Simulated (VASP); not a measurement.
Here is a VASP 6.6.1 calculation.

File INCAR:

```
ALGO = Normal
EDIFF = 1E-8
ENCUT = 520
ISIF = 2
ISMEAR = 0
LASPH = True
LCALCEPS = True
LCHARG = False
LMIXTAU = True
LREAL = False
LWAVE = False
METAGGA = R2SCAN
NELM = 80
PREC = Accurate
SIGMA = 0.01
```

The input KPOINTS:

```
k-points
0
Gamma
  6 6 6
```

POSCAR

```
TePb
1.0
    0.0000000000      3.2678368409      3.2678368409
    3.2678368409      0.0000000000      3.2678368409
    3.2678368409      3.2678368409      0.0000000000
Pb Te
1 1
Direct
    0.0000000000      0.0000000000      0.0000000000
    0.5000000000      0.5000000000      0.5000000000
```

Potentials or basis: VASP PAW PBE potentials, release 64 (Pb_d, Te).

Run with:

```console
$ cat potpaw_PBE.64/Pb_d/POTCAR potpaw_PBE.64/Te/POTCAR > POTCAR
$ mpirun -np 1 vasp_std > vasp.out
```

Task: What does it give for the electronic dielectric tensor (diagonal)?

Result: 21.97.

Task: Estimate the Born charges (mean of the diagonal).

Result: Pb +5.65; Te -5.65 e.

Task: Estimate the band gap on the k mesh.

Result: 1.09 eV.

Dipole moments of the cell (e·Å, modulo the quantum; the electronic one includes what the last applied field induces): ionic -19.607, -19.607, -19.607; electronic 0.001, 0.001, 0.081

Caveat: spin-orbit coupling is left out, which moves the levels of the heavy elements. A k mesh can miss the band edges.

The VASP run behind this (2 atoms in its input) took 42 min (wall time) on one MPI rank of Intel Xeon Platinum 8488C (Sapphire Rapids). The host was shared with other jobs.

A closer look at the VASP input:

The output of the VASP run above holds a warning:

```
One or more components of EFIELD_PEAD are too large for comfort. In
all probability, you are too near to the onset of Zener tunneling.
Possible SOLUTIONS:
) Choose a smaller electric field.
) Use a less dense grid of k-points.
```

The finite field is too strong for this gap and k mesh. Near the onset of Zener tunnelling the polarised state is no longer stable, and the response needn't be linear. A weaker field also needs a tight EDIFF, as the signal shrinks with it.

So the calculation was run again with this line in the INCAR, and nothing else changed:

```
EFIELD_PEAD = 0.002 0.002 0.002
```

The warning no longer appears.

|  | first run | second run |
| --- | --- | --- |
| electronic dielectric constant, mean of the diagonal | 21.97 | 21.94 |
| largest Born charge in size, mean of the diagonal (e) | 5.65 | 5.69 |

With the change the largest Born charge rises by 0.04 e. The weaker field's signal is nearer the noise of the electronic convergence, so the difference is a guide to the uncertainty rather than a correction.

Both runs used VASP 6.6.1, the later one in a build with local bug fixes that don't change this comparison. The second took 21 min on one core of an Intel Xeon 6975P-C, on a shared host.
